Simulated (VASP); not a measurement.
# MgSiN (P4/mmm) in VASP: further runs

Runs on MgSiN. Level: PBE. Tasks: single point, relaxation of cell and atoms.

Everything below comes from runs of VASP 6.6.1. Logs are shortened: lines on timing, memory, paths and dates and some standing lists are left out, and cuts for length are marked.

### 1 The cell of the first run

Symmetry: P4/mmm, No. 123, tetragonal system. Conventional cell: a = 3.068 Å, b = 3.068 Å, c = 3.821 Å, α = 90.00°, β = 90.00°, γ = 90.00°. Mg (site symmetry 4/mmm) has 4 N at 2.17 Å and 8 Si at 2.89 Å within 2.9 Å. Within 2.5 Å of Si (site symmetry 4/mmm) lie 2 N at 1.91 Å. N (site symmetry 4/mmm) has 2 Si at 1.91 Å and 4 Mg at 2.17 Å within 2.5 Å.

### 2 Single point, PBE

The input, INCAR:

```
  PREC = Accurate
  ENCUT = 520
  EDIFF = 1E-7
  ISMEAR = 0
  SIGMA = 0.1
  LREAL = False
  LASPH = True
  NELM = 100
  ALGO = Normal
  ISIF = 2
  LWAVE = False
  LCHARG = False
  GGA = PE
  NBANDS = 12
```

The input, KPOINTS:

```
regular mesh
0
Gamma
  14 14 14
```

The input, POSCAR:

```
MgSiN
1.0
    3.0675919709      0.0000000000      0.0000000000
    0.0000000000      3.0675919709      0.0000000000
    0.0000000000      0.0000000000      3.8214969870
Mg Si N
1 1 1
Direct
    0.0000000000      0.0000000000      0.0000000000
    0.5000000000      0.5000000000      0.5000000000
    0.5000000000      0.5000000000      0.0000000000
```

Potentials or basis: VASP PAW PBE potentials, release 64 (Mg, Si, N).

Run with:

```
$ cat potpaw_PBE.64/Mg/POTCAR potpaw_PBE.64/Si/POTCAR potpaw_PBE.64/N/POTCAR > POTCAR
$ mpirun -np 1 vasp_std > vasp.out
```

OUTCAR:

```text
PREC = Accurate
   ENCUT = 520
   EDIFF = 1E-7
   ISMEAR = 0
   LREAL = False
   LASPH = True
   NELM = 100
   ISIF = 2
   GGA = PE

 ion  position               nearest neighbor table
   1  0.000  0.000  0.000-   3 2.17   3 2.17   3 2.17   3 2.17   2 2.89   2 2.89   2 2.89   2 2.89
                             2 2.89   2 2.89   2 2.89   2 2.89
   2  0.500  0.500  0.500-   3 1.91   3 1.91   1 2.89   1 2.89   1 2.89   1 2.89   1 2.89   1 2.89
                             1 2.89   1 2.89
   3  0.500  0.500  0.000-   2 1.91   2 1.91   1 2.17   1 2.17   1 2.17   1 2.17

  LATTYP: Found a simple tetragonal cell.
 ALAT       =     3.0675919709
 C/A-ratio  =     1.2457644378

  Lattice vectors:

 A1 = (   3.0675919709,   0.0000000000,   0.0000000000)
 A2 = (   0.0000000000,   3.0675919709,   0.0000000000)
 A3 = (   0.0000000000,   0.0000000000,   3.8214969870)

Analysis of symmetry for initial positions (statically):
=====================================================================
 Subroutine PRICEL returns:
 Original cell was already a primitive cell.

 Routine SETGRP: Setting up the symmetry group for a
 simple tetragonal supercell.

 Subroutine GETGRP returns: Found 16 space group operations
 (whereof 16 operations were pure point group operations)
 out of a pool of 16 trial point group operations.

The static configuration has the point symmetry D_4h.

Analysis of symmetry for dynamics (positions and initial velocities):
=====================================================================
 Subroutine PRICEL returns:
 Original cell was already a primitive cell.

 Routine SETGRP: Setting up the symmetry group for a
 simple tetragonal supercell.

 Subroutine GETGRP returns: Found 16 space group operations
 (whereof 16 operations were pure point group operations)
 out of a pool of 16 trial point group operations.

The dynamic configuration has the point symmetry D_4h.

 Subroutine INISYM returns: Found 16 space group operations
 (whereof 16 operations are pure point group operations),
 and found     1 'primitive' translations

----------------------------------------------------------------------------------------

                                     Primitive cell

  volume of cell :      35.9607

  direct lattice vectors                    reciprocal lattice vectors
     3.067591971  0.000000000  0.000000000     0.325988596  0.000000000  0.000000000
     0.000000000  3.067591971  0.000000000     0.000000000  0.325988596  0.000000000
     0.000000000  0.000000000  3.821496987     0.000000000  0.000000000  0.261677558

  length of vectors
     3.067591971  3.067591971  3.821496987     0.325988596  0.325988596  0.261677558

  position of ions in fractional coordinates (direct lattice)
     0.000000000  0.000000000  0.000000000
     0.500000000  0.500000000  0.500000000
     0.500000000  0.500000000  0.000000000

  ion indices of the primitive-cell ions
   primitive index   ion index
                 1           1
                 2           2
                 3           3

----------------------------------------------------------------------------------------

 KPOINTS: regular mesh

Automatic generation of k-mesh.
 Grid dimensions read from file:
 generate k-points for:   14   14   14

 Generating k-lattice:

  Cartesian coordinates                     Fractional coordinates (reciprocal lattice)
     0.023284900  0.000000000  0.000000000     0.071428571  0.000000000  0.000000000
     0.000000000  0.023284900  0.000000000     0.000000000  0.071428571  0.000000000
     0.000000000  0.000000000  0.018691254     0.000000000  0.000000000  0.071428571

  Length of vectors
     0.023284900  0.023284900  0.018691254

  Shift w.r.t. Gamma in fractional coordinates (k-lattice)
     0.000000000  0.000000000  0.000000000

 Subroutine IBZKPT returns following result:
 ===========================================

 Found    288 irreducible k-points:

 Following reciprocal coordinates:
            Coordinates               Weight
  0.000000  0.000000  0.000000      1.000000
  0.071429  0.000000  0.000000      4.000000
  0.142857  0.000000  0.000000      4.000000
  0.214286  0.000000  0.000000      4.000000
  0.285714  0.000000  0.000000      4.000000
  0.357143  0.000000  0.000000      4.000000
[... 16 lines left out ...]
  0.285714  0.214286  0.000000      8.000000
  0.357143  0.214286  0.000000      8.000000
 [... further k-points ...]
   k-points           NKPTS =    288   k-points in BZ     NKDIM =    288   number of bands    NBANDS=     12
   number of dos      NEDOS =    301   number of ions     NIONS =      3
   total plane-waves  NPLWV =  16128
   dimension x,y,z NGX =    24 NGY =   24 NGZ =   28
   dimension x,y,z NGXF=    48 NGYF=   48 NGZF=   56
   ions per type =               1   1   1
   NGX,Y,Z   is equivalent  to a cutoff of  13.01, 13.01, 12.18 a.u.
   NGXF,Y,Z  is equivalent  to a cutoff of  26.01, 26.01, 24.36 a.u.
 SYSTEM =  unknown system
   PREC   = accura    normal or accurate (medium, high low for compatibility)
   ISTART =      0    job   : 0-new  1-cont  2-samecut
   ICHARG =      2    charge: 1-file 2-atom 10-const
   ISPIN  =      1    spin polarized calculation?
   LNONCOLLINEAR =      F non collinear calculations
   LSORBIT =      F    spin-orbit coupling
   LASPH  =      T    aspherical Exc in radial PAW
   ENCUT  =  520.0 eV  38.22 Ry    6.18 a.u.   5.70  5.70  7.11*2*pi/ulx,y,z
   NELM   =    100;   NELMIN=  2; NELMDL= -5     # of ELM steps
   EDIFF  = 0.1E-06   stopping-criterion for ELM
   LREAL  =      F    real-space projection
   EDIFFG = 0.1E-05   stopping-criterion for IOM
   NSW    =      0    number of steps for IOM
   IBRION =     -1    ionic relax: 0-MD 1-quasi-New 2-CG
   NFREE  =      0    steps in history (QN), initial steepest desc. (CG)
   ISIF   =      2    stress and relaxation
   ISYM   =      2    0-nonsym 1-usesym 2-fastsym
   POTIM  = 0.5000    time-step for ionic-motion
   TEBEG  =    0.0;   TEEND  =   0.0 temperature during run
   PSTRESS=    0.0 pullay stress
   NELECT =      11.0000    total number of electrons
   NUPDOWN=      -1.0000    fix difference up-down
   EMIN   =  10.00;   EMAX   =-10.00  energy-range for DOS
   EFERMI =   0.00;   METHOD = LEGACY
   ISMEAR =     0;   SIGMA  =   0.10  broadening in eV -4-tet -1-fermi 0-gaus
   EFERMI_NEDOS =   21; number of points for ismear=-14 and -15
   IALGO  =     38    algorithm
   IMIX   =      4    mixing-type and parameters
     AMIX     =   0.40;   BMIX     =  1.00
     AMIX_MAG =   1.60;   BMIX_MAG =  1.00
  volume/ion in A,a.u.               =      11.99        80.89
  Fermi-wavevector in a.u.,A,eV,Ry     =   1.103052  2.084467 16.554544  1.216725
  Thomas-Fermi vector in A             =   2.239505
   LORBIT       =      0    0 simple, 1 ext, 2 COOP (PROOUT), +10 PAW based schemes
   GGA     = PE    functional components
   LHFCALC =     F    Hartree Fock is set to
   AEXX    =    0.0000 exact exchange contribution
   IVDW    =     0    specifies the selected vdW correction
   LEPSILON=     F    determine dielectric tensor
   LRPA    =     F    only Hartree local field effects (RPA)
 non-spin polarized calculation
 Gauss-broadening in eV      SIGMA  =   0.10
  energy-cutoff  :      520.00
  volume of cell :       35.96
 maximum number of plane-waves:       984
 NGX is ok and might be reduce to    24
   NGX = 11   NGY = 11   NGZ = 15

 number of electron      11.0000002 magnetization

 Free energy of the ion-electron system (eV)
  ---------------------------------------------------
  ext. energy  EPLUGINS =         0.00000000
  ---------------------------------------------------
  free energy    TOTEN  =       -16.03933949 eV

  energy without entropy =      -16.03481968  energy(sigma->0) =      -16.03707958

 E-fermi :   7.3109     XC(G=0): -10.8173

 val. band max:        7.3096426870   @ k =   0.4286   0.4286   0.0000
 cond. band min:       7.3155604477   @ k =   0.2857   0.1429   0.2857
 fundamental gap:      0.0059177607
 Fermi energy:         7.3109438271

 k-point     1 :       0.0000    0.0000    0.0000
  band No.  band energies     occupation
      1      -9.5876      2.00000
      2       0.1069      2.00000
      3       0.5462      2.00000
      4       4.3083      2.00000
      5       4.3083      2.00000
      6      11.5451      0.00000
      7      11.6107      0.00000
      8      12.9203      0.00000
      9      12.9203      0.00000
     10      14.1231      0.00000
     11      18.3404      0.00000
     12      18.3404      0.00000

 k-point     2 :       0.0714    0.0000    0.0000
  band No.  band energies     occupation
      1      -9.5478      2.00000
      2       0.1373      2.00000
      3       0.5700      2.00000
      4       4.0640      2.00000
      5       4.3226      2.00000
      6      11.2409      0.00000
      7      11.6831      0.00000
      8      12.9586      0.00000
      9      13.3266      0.00000
     10      13.9514      0.00000
     11      18.1459      0.00000
     12      18.4085      0.00000

 k-point     3 :       0.1429    0.0000    0.0000
  band No.  band energies     occupation
      1      -9.4331      2.00000
      2       0.2246      2.00000
      3       0.6138      2.00000
      4       3.4949      2.00000
      5       4.3632      2.00000
      6      10.4699      0.00000
      7      11.9108      0.00000
      8      13.0739      0.00000
      9      13.4622      0.00000
     10      14.3775      0.00000
     11      17.8119      0.00000
     12      18.6101      0.00000
[... 286 lines left out ...]
 k-point    23 :       0.2857    0.2143    0.0000
  band No.  band energies     occupation
      1      -8.7669      2.00000
      2       0.6176      2.00000
      3       0.7525      2.00000
      4       2.3010      2.00000
      5       3.9328      2.00000
      6       8.8167      0.00000
      7      10.1171      0.00000
      8      12.3374      0.00000
      9      14.1080      0.00000
     10      14.8771      0.00000
     11      16.4695      0.00000
     12      18.2185      0.00000

 k-point    24 :       0.3571    0.2143    0.0000
  band No.  band energies     occupation
      1      -8.5817      2.00000
      2       0.3047      2.00000
      3       0.8976      2.00000
      4       2.2791      2.00000
      5       4.2207      2.00000
      6       7.8720      0.00000
      7      10.4579      0.00000
      8      11.8759      0.00000
      9      13.0808      0.00000
     10      14.9069      0.00000
     11      16.9016      0.00000
     12      19.4019      0.00000

 [... further k-points ...]
[... 5 lines left out ...]
  --------------------------------------------------------------------------------------
  -------------------------------------------------------------------------------------
  Total       -0.0905979     -0.0905979     -0.0083073      0.0000000      0.0000000      0.0000000
  in kB       -4.0364549     -4.0364549     -0.3701179      0.0000000      0.0000000      0.0000000
  external PRESSURE =      -2.8143426 kB  Pullay stress =       0.0000000 kB

 VOLUME and BASIS-vectors are now :
 -----------------------------------------------------------------------------
  energy-cutoff  :      520.00
  volume of cell :       35.96
      direct lattice vectors                 reciprocal lattice vectors
     3.067591971  0.000000000  0.000000000     0.325988596  0.000000000  0.000000000
     0.000000000  3.067591971  0.000000000     0.000000000  0.325988596  0.000000000
     0.000000000  0.000000000  3.821496987     0.000000000  0.000000000  0.261677558

 POSITION                                       TOTAL-FORCE (eV/Angst)
 -----------------------------------------------------------------------------------
      0.00000      0.00000      0.00000         0.000000      0.000000      0.000000
      1.53380      1.53380      1.91075         0.000000      0.000000      0.000000
      1.53380      1.53380      0.00000         0.000000      0.000000      0.000000
 -----------------------------------------------------------------------------------
    total drift:                                0.000000     -0.000000     -0.000000

  FREE ENERGIE OF THE ION-ELECTRON SYSTEM (eV)
  ---------------------------------------------------
  free  energy   TOTEN  =       -16.0393394857 eV

  energy  without entropy=      -16.0348196817  energy(sigma->0) =      -16.03707958
```

Wall time 90 s (1 thread of Intel Xeon Platinum 8488C (Sapphire Rapids), shared host); peak memory 0.26 GiB.

What came out:

| Quantity | Value |
| --- | --- |
| Free energy | -16.0393 eV |
| Pressure | -0.3 GPa |

Levels at points of the mesh, in eV from the Fermi level:
| k point | band 1 | band 2 | band 3 | band 4 | band 5 | band 6 | band 7 | band 8 | band 9 | band 10 |
| --- | --- | --- | --- | --- | --- | --- | --- | --- | --- | --- |
| (0.00, 0.00, 0.00) | -16.90 | -7.20 | -6.76 | -3.00 | -3.00 | 4.23 | 4.30 | 5.61 | 5.61 | 6.81 |
| (0.50, 0.00, 0.00) | -15.94 | -7.90 | -6.50 | -4.07 | -2.70 | -0.71 | 3.53 | 6.66 | 7.13 | 8.60 |
| (0.50, 0.50, 0.00) | -15.28 | -6.42 | -6.42 | -5.85 | -1.09 | -0.19 | 1.02 | 1.02 | 5.53 | 5.53 |
| (0.00, 0.00, 0.50) | -16.21 | -11.35 | -2.59 | -2.59 | -0.91 | 2.33 | 3.36 | 3.36 | 6.28 | 7.28 |
| (0.50, 0.00, 0.50) | -15.42 | -9.62 | -6.32 | -4.73 | -2.42 | 0.98 | 5.17 | 5.64 | 7.12 | 9.14 |
| (0.50, 0.50, 0.50) | -14.89 | -8.13 | -5.31 | -5.31 | -2.56 | -2.56 | 1.15 | 3.87 | 4.45 | 8.56 |

### 3 Relaxation of cell and atoms, PBE

The input, INCAR:

```
SYSTEM = MgSiN
PREC = Accurate
ENCUT = 600
EDIFF = 1E-6
ISMEAR = 0
SIGMA = 0.1
LREAL = .False.
LASPH = .True.
NELM = 80
ALGO = Normal
ISIF = 3
LWAVE = .False.
LCHARG = .False.
GGA = PE
IBRION = 2
NSW = 100
EDIFFG = -0.01
```

The input, KPOINTS:

```
regular mesh
0
Gamma
  16 16 12
  0 0 0
```

POSCAR is that of step 2.

Potentials or basis: VASP PAW PBE potentials, release 64 (Mg, Si, N).

Run with:

```
$ cat potpaw_PBE.64/Mg/POTCAR potpaw_PBE.64/Si/POTCAR potpaw_PBE.64/N/POTCAR > POTCAR
$ mpirun -np 1 vasp_std > vasp.out
```

Run time: 6.6 min. Hardware: 1 thread of AMD EPYC 7R43 (Zen 3), shared host; peak memory 0.27 GiB.

Results (log left out):

```yaml
Free_energy: -16.0413 eV
Relaxed_volume: 11.95 Å³/atom
Relaxed_cell: a = 3.061 Å, b = 3.061 Å, c = 3.826 Å, α = 90.00°, β = 90.00°, γ = 90.00°
Space_group_after_relaxing_to_0.05_Å: P4/mmm (No. 123)
Energy_gained_by_relaxing: 0.1 meV/atom
Ionic_steps: 7
Pressure_after_relaxing: 0.0 GPa
```

The path:
| step | energy change (eV) | largest force (eV/Å) | pressure (GPa) | volume (Å³) |
| --- | --- | --- | --- | --- |
| 1 | 0.0000 | 0.0000 | -0.30 | 35.96 |
| 2 | -0.0002 | 0.0000 | 0.07 | 35.84 |
| 3 | -0.0002 | 0.0000 | 0.08 | 35.84 |
| 4 | -0.0002 | 0.0000 | 0.12 | 35.82 |
| 5 | -0.0002 | 0.0000 | 0.10 | 35.83 |
| 6 | -0.0002 | 0.0000 | 0.09 | 35.84 |
| 7 | -0.0002 | 0.0000 | 0.01 | 35.85 |

Final structure:
```cif
data_structure
_symmetry_space_group_name_H-M 'P 1'
_symmetry_Int_Tables_number 1
_cell_length_a 3.0614
_cell_length_b 3.0614
_cell_length_c 3.8257
_cell_angle_alpha 90.000
_cell_angle_beta 90.000
_cell_angle_gamma 90.000
_cell_volume 35.85
loop_
_atom_site_label
_atom_site_type_symbol
_atom_site_fract_x
_atom_site_fract_y
_atom_site_fract_z
_atom_site_occupancy
Mg1 Mg 0.00000 0.00000 0.00000 1
Si1 Si 0.50000 0.50000 0.50000 1
N1 N 0.50000 0.50000 0.00000 1
```

Levels at points of the mesh, in eV from the Fermi level:
```
           k point  band 1  band 2  band 3  band 4  band 5  band 6  band 7  band 8  band 9
(0.00, 0.00, 0.00)  -16.85   -7.16   -6.75   -2.93   -2.93    4.30    4.40    5.67    5.67
(0.50, 0.00, 0.00)  -15.88   -7.86   -6.44   -4.04   -2.63   -0.69    3.55    6.75    7.21
(0.50, 0.50, 0.00)  -15.21   -6.37   -6.37   -5.78   -1.04   -0.13    1.05    1.05    5.56
(0.00, 0.00, 0.50)  -16.16  -11.31   -2.52   -2.52   -0.86    2.38    3.44    3.44    6.33
(0.50, 0.00, 0.50)  -15.36   -9.57   -6.28   -4.71   -2.35    1.03    5.26    5.69    7.18
(0.50, 0.50, 0.50)  -14.82   -8.06   -5.26   -5.26   -2.52   -2.52    1.19    3.93    4.52
```

### 4 Single point, PBE

The input, INCAR:

```
PREC = Accurate ; ENCUT = 600
EDIFF = 1E-6 ; ISMEAR = 0
SIGMA = 0.1 ; LREAL = F
LASPH = T ; NELM = 120
ALGO = Normal ; ISIF = 2
LWAVE = F ; LCHARG = F
GGA = PE ; NBANDS = 16
GGA_COMPAT = F
```

The input, KPOINTS:

```
regular mesh
0
Gamma
  16 16 12
```

The input, POSCAR:

```
MgSiN
1.0
    3.0669793163      0.0000000000      0.0000000000
    0.0000000000      3.0669793163      0.0000000000
    0.0000000000      0.0000000000      3.8247606258
Mg Si N
1 1 1
Direct
    0.0000000000      0.0000000000      0.0000000000
    0.5000000000      0.5000000000      0.5000000000
    0.5000000000      0.5000000000      0.0000000000
```

Potentials or basis: VASP PAW PBE potentials, release 64 (Mg_sv, Si, N).

Run with:

```
$ cat potpaw_PBE.64/Mg_sv/POTCAR potpaw_PBE.64/Si/POTCAR potpaw_PBE.64/N/POTCAR > POTCAR
$ mpirun -np 1 vasp_std > vasp.out
```

Wall time 3.9 min (1 thread of AMD EPYC 9R45 (Zen 5), shared host); peak memory 0.31 GiB.

It converged, with:

```
Free energy : -16.0396 eV
Pressure    : -0.1 GPa
```

Stress tensor (GPa, compression positive):
```
-0.06  0.00  0.00
 0.00 -0.06  0.00
 0.00  0.00 -0.18
```

Levels at points of the mesh, in eV from the Fermi level:
```
           k point  band 5  band 6  band 7  band 8  band 9  band 10  band 11  band 12  band 13  band 14
(0.00, 0.00, 0.00)  -16.83   -7.14   -6.73   -2.94   -2.94     4.28     4.38     5.65     5.65     6.85
(0.50, 0.00, 0.00)  -15.86   -7.84   -6.44   -4.04   -2.64    -0.67     3.57     6.71     7.17     8.66
(0.50, 0.50, 0.00)  -15.22   -6.35   -6.35   -5.79   -1.06    -0.12     1.06     1.06     5.57     5.57
(0.00, 0.00, 0.50)  -16.15  -11.29   -2.53   -2.53   -0.86     2.38     3.41     3.41     6.32     7.33
(0.50, 0.00, 0.50)  -15.34   -9.57   -6.26   -4.69   -2.36     1.02     5.21     5.68     7.18     9.18
(0.50, 0.50, 0.50)  -14.83   -8.07   -5.24   -5.24   -2.52    -2.52     1.19     3.91     4.54     8.58
```

Caveat: the cutoff is under 1.25 times the usual one of these potentials, so pressure, stress and relaxed cells hold a basis-set (Pulay) error.

### 5 The runs side by side

```tsv
task	potentials or basis	cell	k mesh	cutoff (eV)	second run	gap on the mesh (eV)	pressure (GPa)
single point	VASP PAW PBE potentials, release 64 (Mg, Si, N)	a = 3.068, b = 3.068, c = 3.821 Å, 3 atoms	14 × 14 × 14	520	-	none	-0.3
relaxation of cell and atoms	VASP PAW PBE potentials, release 64 (Mg, Si, N)	relaxed from a = 3.068, b = 3.068, c = 3.821 Å, 3 atoms	16 × 16 × 12	600	-	none	0.0
single point	VASP PAW PBE potentials, release 64 (Mg_sv, Si, N)	a = 3.067, b = 3.067, c = 3.825 Å, 3 atoms	16 × 16 × 12	600	valence_matched	none	-0.1
```

Alike in all rows: level PBE; no spin polarisation; smearing gaussian 0.1 eV.

Caveats: the cutoff is under 1.25 times the usual one of these potentials, so pressure, stress and relaxed cells hold a basis-set (Pulay) error (some runs).

Absolute energies hang on the potentials; compare differences alone.

A second look at the settings:

A setting needs another look in one of the VASP runs behind these results (MgSiN, PBE, 16×16×12 mesh, Mg_sv). ENCUT = 600 eV leaves little margin over the default cutoff (ENMAX) of the Mg_sv potential. An incomplete basis shows most in the stress, where it acts as a false pressure (Pulay stress), and so also in a relaxed cell. The usual choice for stresses is about 1.3 times the largest ENMAX.

The run was repeated with this line in the INCAR, all else as before:

```
ENCUT = 650
```

|  | first run | second run |
| --- | --- | --- |
| pressure (GPa) | -0.10 | -0.27 |

Here the changes are small in absolute terms, which could only be known by checking.

Both runs used VASP 6.6.1, the later one in a build with local bug fixes that don't change this comparison. The second took 79 s on one core of an Intel Xeon 6975P-C, on a shared host.
